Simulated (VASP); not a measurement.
# Al3Pd (Pm-3m) in VASP: elastic constants with PBEsol

Aim: the elastic constants of Al3Pd with PBEsol.

Everything below comes from runs of VASP 6.6.1. Logs are shortened: lines on timing, memory, paths and dates and some standing lists are left out, and cuts for length are marked.

## Step 1: The cell of the first run

Symmetry: Pm-3m, No. 221, cubic system. The conventional cell has a = 3.947 Å, b = 3.947 Å, c = 3.947 Å, α = 90.00°, β = 90.00°, γ = 90.00°. Pd (site symmetry m-3m) has 12 Al at 2.79 Å within 3.7 Å. Within 3.7 Å of Al (site symmetry 4/mmm) lie 4 Pd at 2.79 Å and 8 Al at 2.79 Å.

## Step 2: Elastic constants, PBEsol

INCAR

```
SYSTEM = Al3Pd
PREC     = Accurate       ! precision mode
ENCUT    = 600            ! plane-wave cutoff, eV
EDIFF    = 1E-8           ! SCF threshold, eV
ISMEAR   = -1             ! smearing method
SIGMA    = 0.05           ! smearing width, eV
LREAL    = .FALSE.        ! projectors in reciprocal space
LASPH    = .TRUE.         ! aspherical terms in the spheres
NELM     = 80             ! most SCF steps
ALGO     = Normal         ! electronic algorithm
ISIF     = 3              ! what is computed and relaxed
LWAVE    = .FALSE.        ! write WAVECAR
LCHARG   = .FALSE.        ! write CHGCAR
GGA      = PS             ! functional
IBRION   = 6              ! ionic algorithm
NFREE    = 2            
POTIM    = 0.015          ! step
NSW      = 1              ! ionic steps
```

KPOINTS

```
Automatic mesh
0
G
  6 6 6
  0 0 0
```

POSCAR

```
Al3Pd
1.0
    3.9469100000      0.0000000000      0.0000000000
    0.0000000000      3.9469100000      0.0000000000
    0.0000000000      0.0000000000      3.9469100000
Pd Al
1 3
Direct
    0.0000000000      0.0000000000      0.0000000000
    0.5000000000      0.5000000000      0.0000000000
    0.5000000000      0.0000000000      0.5000000000
    0.0000000000      0.5000000000      0.5000000000
```

Potentials or basis: VASP PAW PBE potentials, release 64 (Pd, Al).

Launch:

```bash
> cat potpaw_PBE.64/Pd/POTCAR potpaw_PBE.64/Al/POTCAR > POTCAR
> mpirun -np 1 vasp_std > vasp.out
```

OUTCAR:

```text
SYSTEM = Al3Pd
   PREC = Accurate
   ENCUT = 600
   EDIFF = 1E-8
   ISMEAR = -1
   LREAL = .FALSE.
   LASPH = .TRUE.
   NELM = 80
   ISIF = 3
   GGA = PS
   IBRION = 6
   NFREE = 2
   POTIM = 0.015
   NSW = 1

 ion  position               nearest neighbor table
   1  0.000  0.000  0.000-   2 2.79   3 2.79   4 2.79   3 2.79   4 2.79   2 2.79   4 2.79   4 2.79
                             2 2.79   3 2.79   3 2.79   2 2.79
   2  0.500  0.500  0.000-   1 2.79   3 2.79   4 2.79   3 2.79   4 2.79   1 2.79   3 2.79   3 2.79
                             1 2.79   4 2.79   4 2.79   1 2.79
   3  0.500  0.000  0.500-   1 2.79   2 2.79   4 2.79   1 2.79   2 2.79   2 2.79   4 2.79   2 2.79
                             1 2.79   4 2.79   1 2.79   4 2.79
   4  0.000  0.500  0.500-   1 2.79   2 2.79   3 2.79   1 2.79   2 2.79   1 2.79   3 2.79   1 2.79
                             2 2.79   3 2.79   2 2.79   3 2.79

  LATTYP: Found a simple cubic cell.
 ALAT       =     3.9469100000

  Lattice vectors:

 A1 = (   3.9469100000,   0.0000000000,   0.0000000000)
 A2 = (   0.0000000000,   3.9469100000,   0.0000000000)
 A3 = (   0.0000000000,   0.0000000000,   3.9469100000)

Analysis of symmetry for initial positions (statically):
=====================================================================
 Subroutine PRICEL returns:
 Original cell was already a primitive cell.

 Routine SETGRP: Setting up the symmetry group for a
 simple cubic supercell.

 Subroutine GETGRP returns: Found 48 space group operations
 (whereof 48 operations were pure point group operations)
 out of a pool of 48 trial point group operations.

The static configuration has the point symmetry O_h .

Analysis of symmetry for dynamics (positions and initial velocities):
=====================================================================
 Subroutine PRICEL returns:
 Original cell was already a primitive cell.

 Routine SETGRP: Setting up the symmetry group for a
 simple cubic supercell.

 Subroutine GETGRP returns: Found 48 space group operations
 (whereof 48 operations were pure point group operations)
 out of a pool of 48 trial point group operations.

The dynamic configuration has the point symmetry O_h .

 Subroutine INISYM returns: Found 48 space group operations
 (whereof 48 operations are pure point group operations),
 and found     1 'primitive' translations

----------------------------------------------------------------------------------------

                                     Primitive cell

  volume of cell :      61.4854

  direct lattice vectors                    reciprocal lattice vectors
     3.946910000  0.000000000  0.000000000     0.253362757  0.000000000  0.000000000
     0.000000000  3.946910000  0.000000000     0.000000000  0.253362757  0.000000000
     0.000000000  0.000000000  3.946910000     0.000000000  0.000000000  0.253362757

  length of vectors
     3.946910000  3.946910000  3.946910000     0.253362757  0.253362757  0.253362757

  position of ions in fractional coordinates (direct lattice)
     0.000000000  0.000000000  0.000000000
     0.500000000  0.500000000  0.000000000
     0.500000000  0.000000000  0.500000000
     0.000000000  0.500000000  0.500000000

  ion indices of the primitive-cell ions
   primitive index   ion index
                 1           1
                 2           2
                 3           3
                 4           4

----------------------------------------------------------------------------------------

[... 122 lines left out ...]
  in kB      -20.6083031    -20.6083031    -20.6083031      0.0000000     -0.0000000      0.0000000
  external PRESSURE =     -20.6083031 kB  Pullay stress =       0.0000000 kB
[... 95 lines left out ...]
  FREE ENERGIE OF THE ION-ELECTRON SYSTEM (eV)
  ---------------------------------------------------
  free  energy   TOTEN  =       -19.6693202374 eV

  energy  without entropy=      -19.6543715059  energy(sigma->0) =      -19.66184587

[... ionic steps 4 to 16 ...]

--------------------------------------- Ionic step       17  -------------------------------------------

 number of electron      19.0000003 magnetization

------------------------ aborting loop because EDIFF is reached ----------------------------------------
[... 71 lines left out ...]
--------------------------------------- Ionic step       19  -------------------------------------------

 number of electron      19.0000003 magnetization

 Free energy of the ion-electron system (eV)
  ---------------------------------------------------
  ext. energy  EPLUGINS =         0.00000000
  ---------------------------------------------------
  free energy    TOTEN  =       -19.66595816 eV

  energy without entropy =      -19.65058116  energy(sigma->0) =      -19.65826966

 E-fermi :   9.1991     XC(G=0): -11.1601

 val. band max:        9.1686707590   @ k =   0.5000   0.3333   0.1667
 cond. band min:       9.2181724977   @ k =   0.5000   0.5000   0.3333
 fundamental gap:      0.0495017386
 Fermi energy:         9.1991384576

 k-point     1 :       0.0000    0.0000    0.0000
  band No.  band energies     occupation
      1      -1.8542      2.00000
      2       4.1533      2.00000
      3       4.1533      2.00000
      4       5.5099      2.00000
      5       5.5099      2.00000
      6       5.5100      2.00000
      7       6.9097      2.00000
      8       6.9097      2.00000
      9       6.9101      2.00000
     10       9.2537      0.50259
     11      11.0073      0.00000
     12      11.0074      0.00000
     13      15.0371      0.00000
[... 354 lines left out ...]
  band No.  band energies     occupation
      1      -1.3152      2.00000
      2       3.8090      2.00000
      3       3.9307      2.00000
      4       4.8819      2.00000
      5       5.1701      2.00000
      6       5.3781      2.00000
      7       6.3912      2.00000
      8       6.5219      2.00000
      9       7.9028      2.00000
     10      10.4949      0.00000
     11      11.7057      0.00000
     12      12.4293      0.00000
     13      12.6282      0.00000

 [... further k-points ...]

------------------------ aborting loop because EDIFF is reached ----------------------------------------

  FORCE on cell =-STRESS in cart. coord.  units (eV):
  Direction    XX          YY          ZZ          XY          YZ          ZX
  --------------------------------------------------------------------------------------
  -------------------------------------------------------------------------------------
  Total       -0.7892916     -0.7892916     -0.7882584      0.0000000      0.0000000      0.0000000
  in kB      -20.5672566    -20.5672566    -20.5403355      0.0000000      0.0000000      0.0000000
  external PRESSURE =     -20.5582829 kB  Pullay stress =       0.0000000 kB
[... 19 lines left out ...]
  FREE ENERGIE OF THE ION-ELECTRON SYSTEM (eV)
  ---------------------------------------------------
  free  energy   TOTEN  =       -19.6659581584 eV

  energy  without entropy=      -19.6505811603  energy(sigma->0) =      -19.65826966

 INTERNAL STRAIN TENSORS FROM STRAINED CELLS
 ============================================

 INTERNAL STRAIN TENSOR FOR ION    1 for displacements in x,y,z  (eV/Angst):
          X           Y           Z          XY          YZ          ZX
  --------------------------------------------------------------------------------
  x     0.00000     0.00000     0.00000     0.00000     0.00000    -0.00000
  y     0.00000     0.00000     0.00000     0.00000     0.00000     0.00000
  z     0.00000     0.00000     0.00000     0.00000     0.00000     0.00000

 INTERNAL STRAIN TENSORS FROM DISPLACED ATOMS
 ============================================

 INTERNAL STRAIN TENSOR FOR ION    1 for displacements in x,y,z  (eV/Angst):
          X           Y           Z          XY          YZ          ZX
  --------------------------------------------------------------------------------
  x     0.00000     0.00000     0.00000     0.00000     0.00000     0.00000
  y     0.00000     0.00000     0.00000     0.00000     0.00000     0.00000
  z     0.00000     0.00000     0.00000     0.00000     0.00000     0.00000

 INTERNAL STRAIN TENSOR FOR ION    4 for displacements in x,y,z  (eV/Angst):
          X           Y           Z          XY          YZ          ZX
  --------------------------------------------------------------------------------
  x     0.00000     0.00000     0.00000     0.00000     0.00000     0.00000
  y     0.00000     0.00000     0.00000     0.00000     0.00000     0.00000
  z     0.00000     0.00000     0.00000     0.00000     0.00000     0.00000

 Eigenvectors and eigenvalues of the dynamical matrix
 ----------------------------------------------------

   1 f  =    9.618300 THz    60.433563 2PiTHz  320.831963 cm-1    39.778076 meV
             X         Y         Z           dx          dy          dz
      0.000000  0.000000  0.000000     0.074367   -0.002731    0.000000
      1.973455  1.973455  0.000000    -0.454669    0.016697   -0.000000
      1.973455  0.000000  1.973455    -0.454669   -0.027960    0.000000
      0.000000  1.973455  1.973455     0.761363    0.016697    0.000000
[... 71 lines left out ...]
  12 f/i=    0.001216 THz     0.007642 2PiTHz    0.040572 cm-1     0.005030 meV
             X         Y         Z           dx          dy          dz
      0.000000  0.000000  0.000000    -0.121003    0.694274   -0.267536
      1.973455  1.973455  0.000000    -0.060892    0.349377   -0.134665
      1.973455  0.000000  1.973455    -0.060892    0.349466   -0.134631
      0.000000  1.973455  1.973455    -0.060908    0.349377   -0.134631

--------------------------------------------------------------------------------------------------------

 ELASTIC MODULI CONTR FROM IONIC RELAXATION (kBar)
 Direction    XX          YY          ZZ          XY          YZ          ZX
 --------------------------------------------------------------------------------
 XX           0.0000      0.0000      0.0000      0.0000      0.0000      0.0000
 YY           0.0000      0.0000      0.0000      0.0000      0.0000      0.0000
 ZZ           0.0000      0.0000      0.0000      0.0000      0.0000      0.0000
 XY           0.0000      0.0000      0.0000      0.0000      0.0000      0.0000
 YZ           0.0000      0.0000      0.0000      0.0000      0.0000      0.0000
 ZX           0.0000      0.0000      0.0000      0.0000      0.0000      0.0000
 --------------------------------------------------------------------------------

 TOTAL ELASTIC MODULI (kBar)
 Direction    XX          YY          ZZ          XY          YZ          ZX
 --------------------------------------------------------------------------------
 XX        2090.1852    629.9880    629.9880     -0.0000     -0.0000     -0.0000
 YY         629.9880   2090.1852    629.9880      0.0000     -0.0000      0.0000
 ZZ         629.9880    629.9880   2090.1852     -0.0000      0.0000      0.0000
 XY          -0.0000      0.0000     -0.0000    -76.5198      0.0000      0.0000
 YZ          -0.0000     -0.0000      0.0000      0.0000    -76.5198      0.0000
 ZX          -0.0000      0.0000      0.0000      0.0000      0.0000    -76.5198
 --------------------------------------------------------------------------------
```

Run time: 13 min. Hardware: 1 thread of Intel Xeon 8259CL, shared host; peak memory 0.3 GiB.

What came out:

- Elastic constants C11, C12, C44: 207, 61, -8 GPa
- Voigt bulk modulus: 110 GPa
- Highest phonon frequency at Γ: 321 cm⁻¹

Phonon frequencies in cm⁻¹ (negative: imaginary):
```tsv
q point	frequencies
(0.000, 0.000, 0.000)	0 0 0 91 91 91 210 210 210 321 321 321
```

Elastic tensor in Voigt notation (GPa, in the Cartesian axes of the cell as first typed):
```
207  61  61   0   0   0
 61 207  61   0   0   0
 61  61 207   0   0   0
  0   0   0  -8   0   0
  0   0   0   0  -8   0
  0   0   0   0   0  -8
```

Clamped-ion elastic tensor (GPa):
```
207  61  61   0   0   0
 61 207  61   0   0   0
 61  61 207   0   0   0
  0   0   0  -8   0   0
  0   0   0   0  -8   0
  0   0   0   0   0  -8
```

Note on the elastic constants: the cell is under a tension of 2.1 GPa (a pressure of −2.1 GPa), the mean of the first three numbers on OUTCAR's first "in kB" line. By convention, VASP's IBRION = 6 tables give the curvature of the energy in logarithmic strain, while the moduli and stability follow from the slopes of stress against strain. In a stressed cell the two differ by the pressure in the nine constants of the upper-left block (C11, C12, …, C33). So 2.1 GPa was taken from those nine, and the others, such as C44, are unchanged. That makes C11 207 GPa in place of 209, and the Voigt bulk modulus 110 GPa in place of 112. The table in the OUTCAR excerpt is as VASP printed it.

Caveat: the cell is under stress, which shifts elastic constants; the elastic tensor has a negative eigenvalue, so either the cell is unstable as it stands or the mesh is too thin; the PAW data sets were made with another functional, which shifts forces and pressure a little.

A closer look at the VASP input:

The output of the VASP run above holds a warning:

```
Your highest band is occupied at some k-points! Unless you are
performing a calculation for an insulator or semiconductor, without
unoccupied bands, you have included TOO FEW BANDS!! Please increase
the parameter NBANDS in file INCAR to ensure that the highest band
is unoccupied at all k-points. It is always recommended to include
a few unoccupied bands to accelerate the convergence of
molecular-dynamics runs (even for insulators or semiconductors),
since the presence of unoccupied bands improves wavefunction
prediction and helps to suppress 'band-crossings'.
```

With 13 bands the highest one wasn't always empty. A run without an empty band can't tell whether further states should be occupied, and if they should, its results are off.

So the calculation was run again with this line in the INCAR, all else as before:

```
NBANDS = 19
```

The warning no longer appears.

|  | first run | second run |
| --- | --- | --- |
| lowest mode of the calculated cell (cm⁻¹) | 0 | 0 |
| highest mode of the calculated cell (cm⁻¹) | 321 | 321 |

Here the values hardly move, which could only be known by checking.

Both runs used VASP 6.6.1, the later one in a build with local bug fixes. The second took 7.4 min on one core of an Intel Xeon 6975P-C, on a shared host.
